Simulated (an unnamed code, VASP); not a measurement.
# BAs: VASP beside the unnamed code, part 2 of 2

Wanted: the spread between two codes on one cell, functional and k mesh. The cell is taken from a series of runs on this material, whose earlier steps may have relaxed, scaled, displaced or heated it; both programs get it as it stands.

VASP 6.6.1 and the unnamed code.

So far: Starting point; the unnamed code: dielectric response, r2SCAN.

## 3. VASP: dielectric response, r2SCAN

Level of this step: r2SCAN; plane waves and PAW (As, B) (VASP).

The same cell, functional and mesh now go to VASP, with its own data sets.

Lines of VASP's logs that name or quote its potential files are left out.

The input, INCAR:

```
SYSTEM = BAs
PREC = Accurate
ENCUT = 460
EDIFF = 1E-08
NELM = 120
ISMEAR = 0
SIGMA = 0.01
LREAL = .FALSE.
ALGO = Normal
METAGGA = R2SCAN
LASPH = .TRUE.
NBANDS = 10
LORBIT = 11
LWAVE = .FALSE.
LCHARG = .FALSE.
ISIF = 2
LCALCEPS = .TRUE.
LPEAD = .TRUE.
GGA_COMPAT = .FALSE.
EFERMI = MIDGAP
LMIXTAU = .TRUE.
KPAR = 2
```

The input, POSCAR:

```
BAs
1.0
    0.0000000000      2.3885000000      2.3885000000
    2.3885000000      0.0000000000      2.3885000000
    2.3885000000      2.3885000000      0.0000000000
As B
1 1
Direct
    0.7500000000      0.7500000000      0.7500000000
    0.0000000000      0.0000000000      0.0000000000
```

The input, KPOINTS:

```
Automatic mesh
0
Gamma
8 8 8
0 0 0
```

The projector-augmented-wave data sets are As and B (PBE family, release 64).

The run is started by

```sh
$ mpirun -np 2 vasp_std
```

Numbers of over 12 decimals in the logs are rounded to 6 here.

Output:

```text
[banner, memory and clock lines left out]
running    2 mpi-ranks, on    1 nodes
 distrk:  each k-point on    1 cores,    2 groups
 distr:  one band on    1 cores,    1 groups

 POSCAR found type information on POSCAR AsB
 POSCAR found :  2 types and       2 ions
|                                                                             |
|               ----> ADVICE to this user running VASP <----                  |
|                                                                             |
|     You enforced a specific xc type in the INCAR file but a different       |
|     [... a line on the potential file left out ...]
|     I HOPE YOU KNOW WHAT YOU ARE DOING!                                     |
|                                                                             |

 LDA part: xc-table for (None), standard interpolation
 POSCAR, INCAR and KPOINTS ok, starting setup
 FFT: planning ... GRIDC
 FFT: planning ... GRID_SOFT
 FFT: planning ... GRID
 WAVECAR not read
 entering main loop
       N       E                     dE             d eps       ncg     rms          rms(c)
DAV:   1     0.325123696312E+00    0.32512E+00   -0.36273E+03   580   0.657E+02
DAV:   2    -0.231584481160E+02   -0.23484E+02   -0.22483E+02   760   0.106E+02
DAV:   3    -0.238472218279E+02   -0.68877E+00   -0.68771E+00   714   0.176E+01
DAV:   4    -0.238486318241E+02   -0.14100E-02   -0.14099E-02   686   0.934E-01
DAV:   5    -0.238486340288E+02   -0.22047E-05   -0.22047E-05   702   0.371E-02    0.498E+00
DAV:   6    -0.221971149279E+02    0.16515E+01   -0.96623E-01   600   0.580E+00    0.287E+00
DAV:   7    -0.220331733313E+02    0.16394E+00   -0.37867E-01   586   0.350E+00    0.813E-01
DAV:   8    -0.220535063989E+02   -0.20333E-01   -0.20932E-01   584   0.340E+00    0.403E-01
DAV:   9    -0.222077266207E+02   -0.15422E+00   -0.18924E-02   650   0.107E+00    0.204E-01
DAV:  10    -0.222127073321E+02   -0.49807E-02   -0.32470E-04   676   0.146E-01    0.197E-01
DAV:  11    -0.222296575248E+02   -0.16950E-01   -0.74126E-04   614   0.265E-01    0.142E-01
DAV:  12    -0.222522384457E+02   -0.22581E-01   -0.98026E-03   588   0.852E-01    0.659E-02
DAV:  13    -0.222522314132E+02    0.70324E-05   -0.12552E-04   668   0.104E-01    0.459E-02
DAV:  14    -0.222522205967E+02    0.10816E-04   -0.98121E-06   648   0.270E-02    0.290E-02
DAV:  15    -0.222522728355E+02   -0.52239E-04   -0.26809E-05   602   0.462E-02    0.270E-03
DAV:  16    -0.222522876479E+02   -0.14812E-04   -0.38450E-06   660   0.184E-02    0.351E-03
DAV:  17    -0.222522864779E+02    0.11700E-05   -0.10002E-06   628   0.935E-03    0.144E-03
DAV:  18    -0.222522879017E+02   -0.14238E-05   -0.16613E-07   650   0.282E-03    0.244E-04
DAV:  19    -0.222522876830E+02    0.21877E-06   -0.13588E-08   510   0.882E-04    0.173E-04
DAV:  20    -0.222522877638E+02   -0.80819E-07   -0.84962E-10   360   0.226E-04    0.156E-04
DAV:  21    -0.222522877201E+02    0.43681E-07   -0.30922E-10   342   0.148E-04    0.531E-05
DAV:  22    -0.222522877498E+02   -0.29721E-07   -0.10775E-10   332   0.102E-04    0.754E-06
DAV:  23    -0.222522877449E+02    0.49264E-08   -0.22070E-11   326   0.418E-05
|                                                                             |
|           W    W    AA    RRRRR   N    N  II  N    N   GGGG   !!!           |
|           W    W   A  A   R    R  NN   N  II  NN   N  G    G  !!!           |
|           W    W  A    A  R    R  N N  N  II  N N  N  G       !!!           |
|           W WW W  AAAAAA  RRRRR   N  N N  II  N  N N  G  GGG   !            |
|           WW  WW  A    A  R   R   N   NN  II  N   NN  G    G                |
|           W    W  A    A  R    R  N    N  II  N    N   GGGG   !!!           |
|                                                                             |
|     One or more components of EFIELD_PEAD are too large for comfort. In     |
|     all probability, you are too near to the onset of Zener tunneling.      |
|                                                                             |
|          e |E dot A_1| =  0.00000 > 1/10, E_g/N_1 =  0.01726                |
|          e |E dot A_2| =  0.02388 > 1/10, E_g/N_2 =  0.01726                |
|          e |E dot A_3| =  0.02388 > 1/10, E_g/N_3 =  0.01726                |
|                                                                             |
|     Possible SOLUTIONS:                                                     |
|      ) Choose a smaller electric field.                                     |
|      ) Use a less dense grid of k-points.                                   |
|                                                                             |

[...]
|      ) Choose a smaller electric field.                                     |
|      ) Use a less dense grid of k-points.                                   |
|                                                                             |

       N       E                     dE             d eps       ncg     rms          rms(c)
SDA:   1    -0.222522878552E+02    0.22307E-04   -0.28577E-10  1500   0.714E-10   0.000E+00
DMP:   2    -0.222522878520E+02    0.31159E-08   -0.39979E-12  1500   0.120E-10  -0.287E-10
 final diagonalization occupied
 p_tot=( -0.598E+01 -0.598E+01 -0.598E+01 )
[...]
dp_tot=(  0.120E-04  0.124E-01  0.119E-04 )  diag[e(oo)]=(    ---    9.20810    ---   )
DMP:  12    -0.222523101192E+02   -0.38064E-07   -0.30532E-07  1500   0.434E-07   0.633E-07
 p_tot=( -0.598E+01 -0.596E+01 -0.598E+01 )
dp_tot=(  0.121E-04  0.124E-01  0.120E-04 )  diag[e(oo)]=(    ---    9.21749    ---   )
DMP:  13    -0.222523101425E+02   -0.23388E-07   -0.17183E-07  1500   0.220E-07   0.403E-07
 p_tot=( -0.598E+01 -0.596E+01 -0.598E+01 )
dp_tot=(  0.121E-04  0.124E-01  0.121E-04 )  diag[e(oo)]=(    ---    9.21047    ---   )
DMP:  14    -0.222523101555E+02   -0.12926E-07   -0.86822E-08  1500   0.106E-07   0.214E-07
 p_tot=( -0.598E+01 -0.596E+01 -0.598E+01 )
dp_tot=(  0.122E-04  0.123E-01  0.121E-04 )  diag[e(oo)]=(    ---    9.19892    ---   )
DMP:  15    -0.222523101620E+02   -0.65149E-08   -0.44943E-08  1500   0.573E-08   0.106E-07
 final diagonalization full
 p_tot=( -0.598E+01 -0.596E+01 -0.598E+01 )
dp_tot=(  0.122E-04  0.123E-01  0.121E-04 )  diag[e(oo)]=(    ---    9.18892    ---   )
|                                                                             |
|           W    W    AA    RRRRR   N    N  II  N    N   GGGG   !!!           |
|           W    W   A  A   R    R  NN   N  II  NN   N  G    G  !!!           |
|           W    W  A    A  R    R  N N  N  II  N N  N  G       !!!           |
|           W WW W  AAAAAA  RRRRR   N  N N  II  N  N N  G  GGG   !            |
|           WW  WW  A    A  R   R   N   NN  II  N   NN  G    G                |
|           W    W  A    A  R    R  N    N  II  N    N   GGGG   !!!           |
|                                                                             |
|     One or more components of EFIELD_PEAD are too large for comfort. In     |
|     all probability, you are too near to the onset of Zener tunneling.      |
|                                                                             |
|          e |E dot A_1| =  0.02388 > 1/10, E_g/N_1 =  0.01726                |
|          e |E dot A_2| =  0.02388 > 1/10, E_g/N_2 =  0.01726                |
|          e |E dot A_3| =  0.00000 > 1/10, E_g/N_3 =  0.01726                |
|                                                                             |
|     Possible SOLUTIONS:                                                     |
|      ) Choose a smaller electric field.                                     |
|      ) Use a less dense grid of k-points.                                   |
|                                                                             |

       N       E                     dE             d eps       ncg     rms          rms(c)
SDA:   1    -0.222522878734E+02    0.22282E-04   -0.27202E-10  1500   0.680E-10   0.000E+00
DMP:   2    -0.222522878688E+02    0.46047E-08   -0.41062E-11  1500   0.192E-10  -0.235E-10
 final diagonalization occupied
 p_tot=( -0.598E+01 -0.598E+01 -0.598E+01 )
       N       E                     dE             d eps       ncg     rms          rms(c)
 p_tot=( -0.598E+01 -0.598E+01 -0.598E+01 )
dp_tot=(  0.000E+00  0.000E+00  0.000E+00 )  diag[e(oo)]=(    ---      ---    1.00000 )
SDA:   1    -0.222522486623E+02    0.39211E-04   -0.28295E-04  1500   0.707E-04   0.000E+00
 p_tot=( -0.598E+01 -0.598E+01 -0.597E+01 )
dp_tot=(  0.230E-05  0.230E-05  0.283E-02 )  diag[e(oo)]=(    ---      ---    2.87877 )
DMP:   2    -0.222522722287E+02   -0.23566E-04   -0.23275E-04  1500   0.337E-04   0.471E-04
 p_tot=( -0.598E+01 -0.598E+01 -0.597E+01 )
dp_tot=(  0.509E-05  0.510E-05  0.618E-02 )  diag[e(oo)]=(    ---      ---    5.10559 )
DMP:   3    -0.222522897967E+02   -0.17568E-04   -0.11836E-04  1500   0.142E-04   0.297E-04
 p_tot=( -0.598E+01 -0.598E+01 -0.597E+01 )
dp_tot=(  0.739E-05  0.741E-05  0.878E-02 )  diag[e(oo)]=(    ---      ---    6.83183 )
DMP:   4    -0.222522987186E+02   -0.89218E-05   -0.66893E-05  1500   0.892E-05   0.150E-04
 p_tot=( -0.598E+01 -0.598E+01 -0.596E+01 )
dp_tot=(  0.895E-05  0.898E-05  0.103E-01 )  diag[e(oo)]=(    ---      ---    7.86648 )
DMP:   5    -0.222523040526E+02   -0.53340E-05   -0.41557E-05  1500   0.522E-05   0.995E-05
 p_tot=( -0.598E+01 -0.598E+01 -0.596E+01 )
dp_tot=(  0.991E-05  0.995E-05  0.111E-01 )  diag[e(oo)]=(    ---      ---    8.38703 )
DMP:   6    -0.222523073102E+02   -0.32576E-05   -0.21284E-05  1500   0.226E-05   0.590E-05
 p_tot=( -0.598E+01 -0.598E+01 -0.596E+01 )
dp_tot=(  0.105E-04  0.106E-04  0.115E-01 )  diag[e(oo)]=(    ---      ---    8.64728 )
DMP:   7    -0.222523088988E+02   -0.15887E-05   -0.92645E-06  1500   0.954E-06   0.262E-05
 p_tot=( -0.598E+01 -0.598E+01 -0.596E+01 )
dp_tot=(  0.110E-04  0.110E-04  0.118E-01 )  diag[e(oo)]=(    ---      ---    8.81839 )
DMP:   8    -0.222523095751E+02   -0.67626E-06   -0.42106E-06  1500   0.500E-06   0.106E-05
 p_tot=( -0.598E+01 -0.598E+01 -0.596E+01 )
dp_tot=(  0.113E-04  0.114E-04  0.120E-01 )  diag[e(oo)]=(    ---      ---    8.96422 )
DMP:   9    -0.222523098828E+02   -0.30769E-06   -0.20342E-06  1500   0.256E-06   0.485E-06
 p_tot=( -0.598E+01 -0.598E+01 -0.596E+01 )
dp_tot=(  0.116E-04  0.116E-04  0.122E-01 )  diag[e(oo)]=(    ---      ---    9.08518 )
DMP:  10    -0.222523100288E+02   -0.14604E-06   -0.96244E-07  1500   0.126E-06   0.221E-06
 p_tot=( -0.598E+01 -0.598E+01 -0.596E+01 )
dp_tot=(  0.118E-04  0.119E-04  0.123E-01 )  diag[e(oo)]=(    ---      ---    9.16741 )
DMP:  11    -0.222523100977E+02   -0.68840E-07   -0.50709E-07  1500   0.728E-07   0.104E-06
 p_tot=( -0.598E+01 -0.598E+01 -0.596E+01 )
dp_tot=(  0.119E-04  0.120E-04  0.124E-01 )  diag[e(oo)]=(    ---      ---    9.20811 )
DMP:  12    -0.222523101357E+02   -0.38063E-07   -0.30532E-07  1500   0.434E-07   0.633E-07
 p_tot=( -0.598E+01 -0.598E+01 -0.596E+01 )
dp_tot=(  0.120E-04  0.121E-04  0.124E-01 )  diag[e(oo)]=(    ---      ---    9.21750 )
DMP:  13    -0.222523101591E+02   -0.23410E-07   -0.17183E-07  1500   0.220E-07   0.403E-07
 p_tot=( -0.598E+01 -0.598E+01 -0.596E+01 )
dp_tot=(  0.121E-04  0.121E-04  0.124E-01 )  diag[e(oo)]=(    ---      ---    9.21048 )
DMP:  14    -0.222523101720E+02   -0.12914E-07   -0.86822E-08  1500   0.106E-07   0.214E-07
 p_tot=( -0.598E+01 -0.598E+01 -0.596E+01 )
dp_tot=(  0.121E-04  0.122E-04  0.123E-01 )  diag[e(oo)]=(    ---      ---    9.19893 )
DMP:  15    -0.222523101785E+02   -0.64761E-08   -0.44943E-08  1500   0.573E-08   0.106E-07
 final diagonalization full
 p_tot=( -0.598E+01 -0.598E+01 -0.596E+01 )
dp_tot=(  0.121E-04  0.122E-04  0.123E-01 )  diag[e(oo)]=(    ---      ---    9.18893 )
   1 F= -.22252310E+02 E0= -.22252310E+02  d E =0.000000E+00
```

Parts of OUTCAR (step 3):

```text
ion  position               nearest neighbor table
   1  0.750  0.750  0.750-   2 2.07   2 2.07   2 2.07   2 2.07
   2  0.000  0.000  0.000-   1 2.07   1 2.07   1 2.07   1 2.07

  LATTYP: Found a face centered cubic cell.
 ALAT       =     4.7770000000

 Subroutine GETGRP returns: Found 24 space group operations
 (whereof 24 operations were pure point group operations)

The static configuration has the point symmetry T_d .

 Found     29 irreducible k-points:

   k-points           NKPTS =     29   k-points in BZ     NKDIM =     29   number of bands    NBANDS=     10

   dimension x,y,z NGX =    24 NGY =   24 NGZ =   24
   dimension x,y,z NGXF=    48 NGYF=   48 NGZF=   48

   ENCUT  =  460.0 eV  33.81 Ry    5.81 a.u.   5.91  5.91  5.91*2*pi/ulx,y,z

   NELECT =       8.0000    total number of electrons

 k-points in reciprocal lattice and weights: Automatic mesh
   0.00000000  0.00000000  0.00000000       0.002
   0.12500000  0.00000000  0.00000000       0.016
   0.25000000  0.00000000  0.00000000       0.016
   0.37500000  0.00000000  0.00000000       0.016
   0.50000000  0.00000000  0.00000000       0.008
   0.12500000  0.12500000  0.00000000       0.012
   0.25000000  0.12500000  0.00000000       0.047
   0.37500000  0.12500000  0.00000000       0.047
   0.50000000  0.12500000  0.00000000       0.047
[...]
-0.37500000  0.50000000  0.12500000       0.023
  -0.25000000  0.50000000  0.25000000       0.012

 average (electrostatic) potential at core
       1 -53.3186       2 -28.1563

            Ionic dipole moment: p[ion]=(    -5.97125    -5.97125    -5.97125 ) |e| Angst

 Total electronic dipole moment: p[elc]=(    -0.00391    -0.00391     0.00841 ) |e| Angst

 MACROSCOPIC STATIC DIELECTRIC TENSOR (including local field effects)
 ------------------------------------------------------
           9.188927     0.000000    -0.000000
           0.000000     9.188927    -0.000000
          -0.000000     0.000000     9.188927
 ------------------------------------------------------

 PIEZOELECTRIC TENSOR (including local field effects) (C/m^2)
          XX          YY          ZZ          XY          YZ          ZX
  --------------------------------------------------------------------------------
  x     0.00000     0.00000     0.00000    -0.00000    -0.01691     0.00000
  y    -0.00000    -0.00000    -0.00000     0.00000     0.00000    -0.01691
  z    -0.00000    -0.00000    -0.00000    -0.01691     0.00000    -0.00000

 BORN EFFECTIVE CHARGES (including local field effects) (in |e|, cummulative output)
 ---------------------------------------------------------------------------------
 ion    1
    1     0.41210     0.00000    -0.00000
    2     0.00000     0.41210     0.00000
    3     0.00000     0.00000     0.41210
 ion    2
    1    -0.41210     0.00000     0.00000
    2    -0.00000    -0.41210     0.00000
    3     0.00000    -0.00000    -0.41210

  Total        0.1492094      0.1492094      0.1492094      0.0000000      0.0000000      0.0000000
  in kB        8.7720489      8.7720489      8.7720489      0.0000000      0.0000000      0.0000000
  external PRESSURE =       8.7720489 kB  Pullay stress =       0.0000000 kB

  energy-cutoff  :      460.00
  volume of cell :       27.25
      direct lattice vectors                 reciprocal lattice vectors
     0.000000000  2.388500000  2.388500000    -0.209336404  0.209336404  0.209336404
     2.388500000  0.000000000  2.388500000     0.209336404 -0.209336404  0.209336404
     2.388500000  2.388500000  0.000000000     0.209336404  0.209336404 -0.209336404

 POSITION                                       TOTAL-FORCE (eV/Angst)
 -----------------------------------------------------------------------------------
      3.58275      3.58275      3.58275         0.000000      0.000000     -0.000000
      0.00000      0.00000      0.00000        -0.000000     -0.000000      0.000000
 -----------------------------------------------------------------------------------
    total drift:                               -0.000000     -0.000000     -0.000000
```

Energies printed during the response cycles are not total energies of the cell. The log warns that the applied field is near the limit of Zener tunnelling for this mesh, so the response is less certain. The PAW data sets were made with PBE, which is usual practice but a small mismatch for other functionals.

## 4. Differences

Known differences besides the potentials themselves: VASP keeps PBE cores, the unnamed code makes them for the functional; fixed occupations in the unnamed code, narrow Gaussian smearing in VASP; VASP's response is taken on the typed mesh, the unnamed code refines its own for the field response alone; the data sets hold 18 valence electrons in the unnamed code (on its default PAW (the set named soft_2) files) and 8 in VASP; the cutoff is 500 eV in the unnamed code and 460 eV in VASP; VASP takes ε∞ from a finite field, the unnamed code from linear response. Total energies have different zeros and are not compared.

The two programs side by side:

| quantity | unnamed code | VASP | difference |
| --- | --- | --- | --- |
| ε∞ xx | 9.30 | 9.19 | +1.23 % |
| ε∞ yy | 9.30 | 9.19 | +1.23 % |
| ε∞ zz | 9.30 | 9.19 | +1.23 % |

## 5. Summary of results

```yaml
difference_in_eps_infinity_xx_dielectric_response_r2scan: 1.2 %
```

In words: The difference in ε∞ xx is 1.2 % (dielectric response, r2SCAN), within the 5 % picked in this series as the mark of a large difference. The data sets hold unlike numbers of valence electrons (18 in the unnamed code and 8 in VASP), so part of the differences may come from the potentials. Such differences can come from data sets, numerical settings and the points named under the comparisons, not from the functional's error against experiment.

## A check: the field's strength, and how tightly its response was converged

The log of VASP's dielectric run in step 3 has this warning:

```text
 -----------------------------------------------------------------------------
|                                                                             |
|           W    W    AA    RRRRR   N    N  II  N    N   GGGG   !!!           |
|           W    W   A  A   R    R  NN   N  II  NN   N  G    G  !!!           |
|           W    W  A    A  R    R  N N  N  II  N N  N  G       !!!           |
|           W WW W  AAAAAA  RRRRR   N  N N  II  N  N N  G  GGG   !            |
|           WW  WW  A    A  R   R   N   NN  II  N   NN  G    G                |
|           W    W  A    A  R    R  N    N  II  N    N   GGGG   !!!           |
|                                                                             |
|     One or more components of EFIELD_PEAD are too large for comfort. In     |
|     all probability, you are too near to the onset of Zener tunneling.      |
|                                                                             |
|          e |E dot A_1| =  0.00000 > 1/10, E_g/N_1 =  0.01726                |
|          e |E dot A_2| =  0.02388 > 1/10, E_g/N_2 =  0.01726                |
|          e |E dot A_3| =  0.02388 > 1/10, E_g/N_3 =  0.01726                |
|                                                                             |
|     Possible SOLUTIONS:                                                     |
|      ) Choose a smaller electric field.                                     |
|      ) Use a less dense grid of k-points.                                   |
|                                                                             |
 -----------------------------------------------------------------------------
```

A finite field only has a stable state while its potential drop over the cells that the k mesh samples stays well below the gap. This field is past VASP's margin for that.

The rerun applies a weaker field. A weak field changes the energy so little that EDIFF has to be far tighter too. Changes to INCAR:

```diff
-EDIFF = 1E-08
+EDIFF = 1E-11
-NELM = 120
+NELM = 500
+EFIELD_PEAD = 0.002 0.002 0.002
```

The runs of the test:

| run | field (eV/Å) | ε∞ xx | Born charge xx of the first As (e) | Born charge xx of the first B (e) |
| --- | --- | --- | --- | --- |
| first run | 0.01 | 9.189 | 0.412 | -0.412 |
| tighter thresholds | 0.01 | 9.170 | 0.415 | -0.415 |
| test | 0.004 | 9.170 | 0.415 | -0.415 |
| rerun | 0.002 | 9.169 | 0.415 | -0.415 |

The last two rows agree within 0.001 in ε∞ and 0.001 e, so these results are converged in this setting to about that. The warning on the field is gone from the rerun's log. The first run was on 2 MPI ranks of AMD EPYC 9R45 (Zen 5), shared host. The new runs used another build of VASP 6.6.1, on 4 MPI ranks of AMD EPYC (Zen 3) in a virtual machine, shared host.

ε∞ xx goes from 9.189 to 9.169 (-0.2 %) and the Born charge xx of the first As goes from 0.412 to 0.415 e (+0.6 %). The second row already has most of that change, so it comes mainly from how the first run was converged. The other numbers above are still those of the first settings.

Beside the unnamed code, whose run is unchanged (differences are the unnamed code less VASP):

| quantity | unnamed code | VASP, first | VASP, rerun | difference, first | difference, rerun |
| --- | --- | --- | --- | --- | --- |
| ε∞ xx | 9.302 | 9.189 | 9.169 | +0.113 | +0.133 |

[Lines on the potential files, build, host, timing and source positions are cut from VASP's logs without a mark.]

[Logs are printed without paths, hosts, clocks, repeated set-up lines and the standing remarks that a program may print on its own settings, such as how far it seeks lower states.]

[Hosts, paths, dates, database ids (printed as entryN), source tags and the programs' standing remarks are cut or masked in the printed files.]

[VASP runs that did not converge can be left out without a line of their own.]
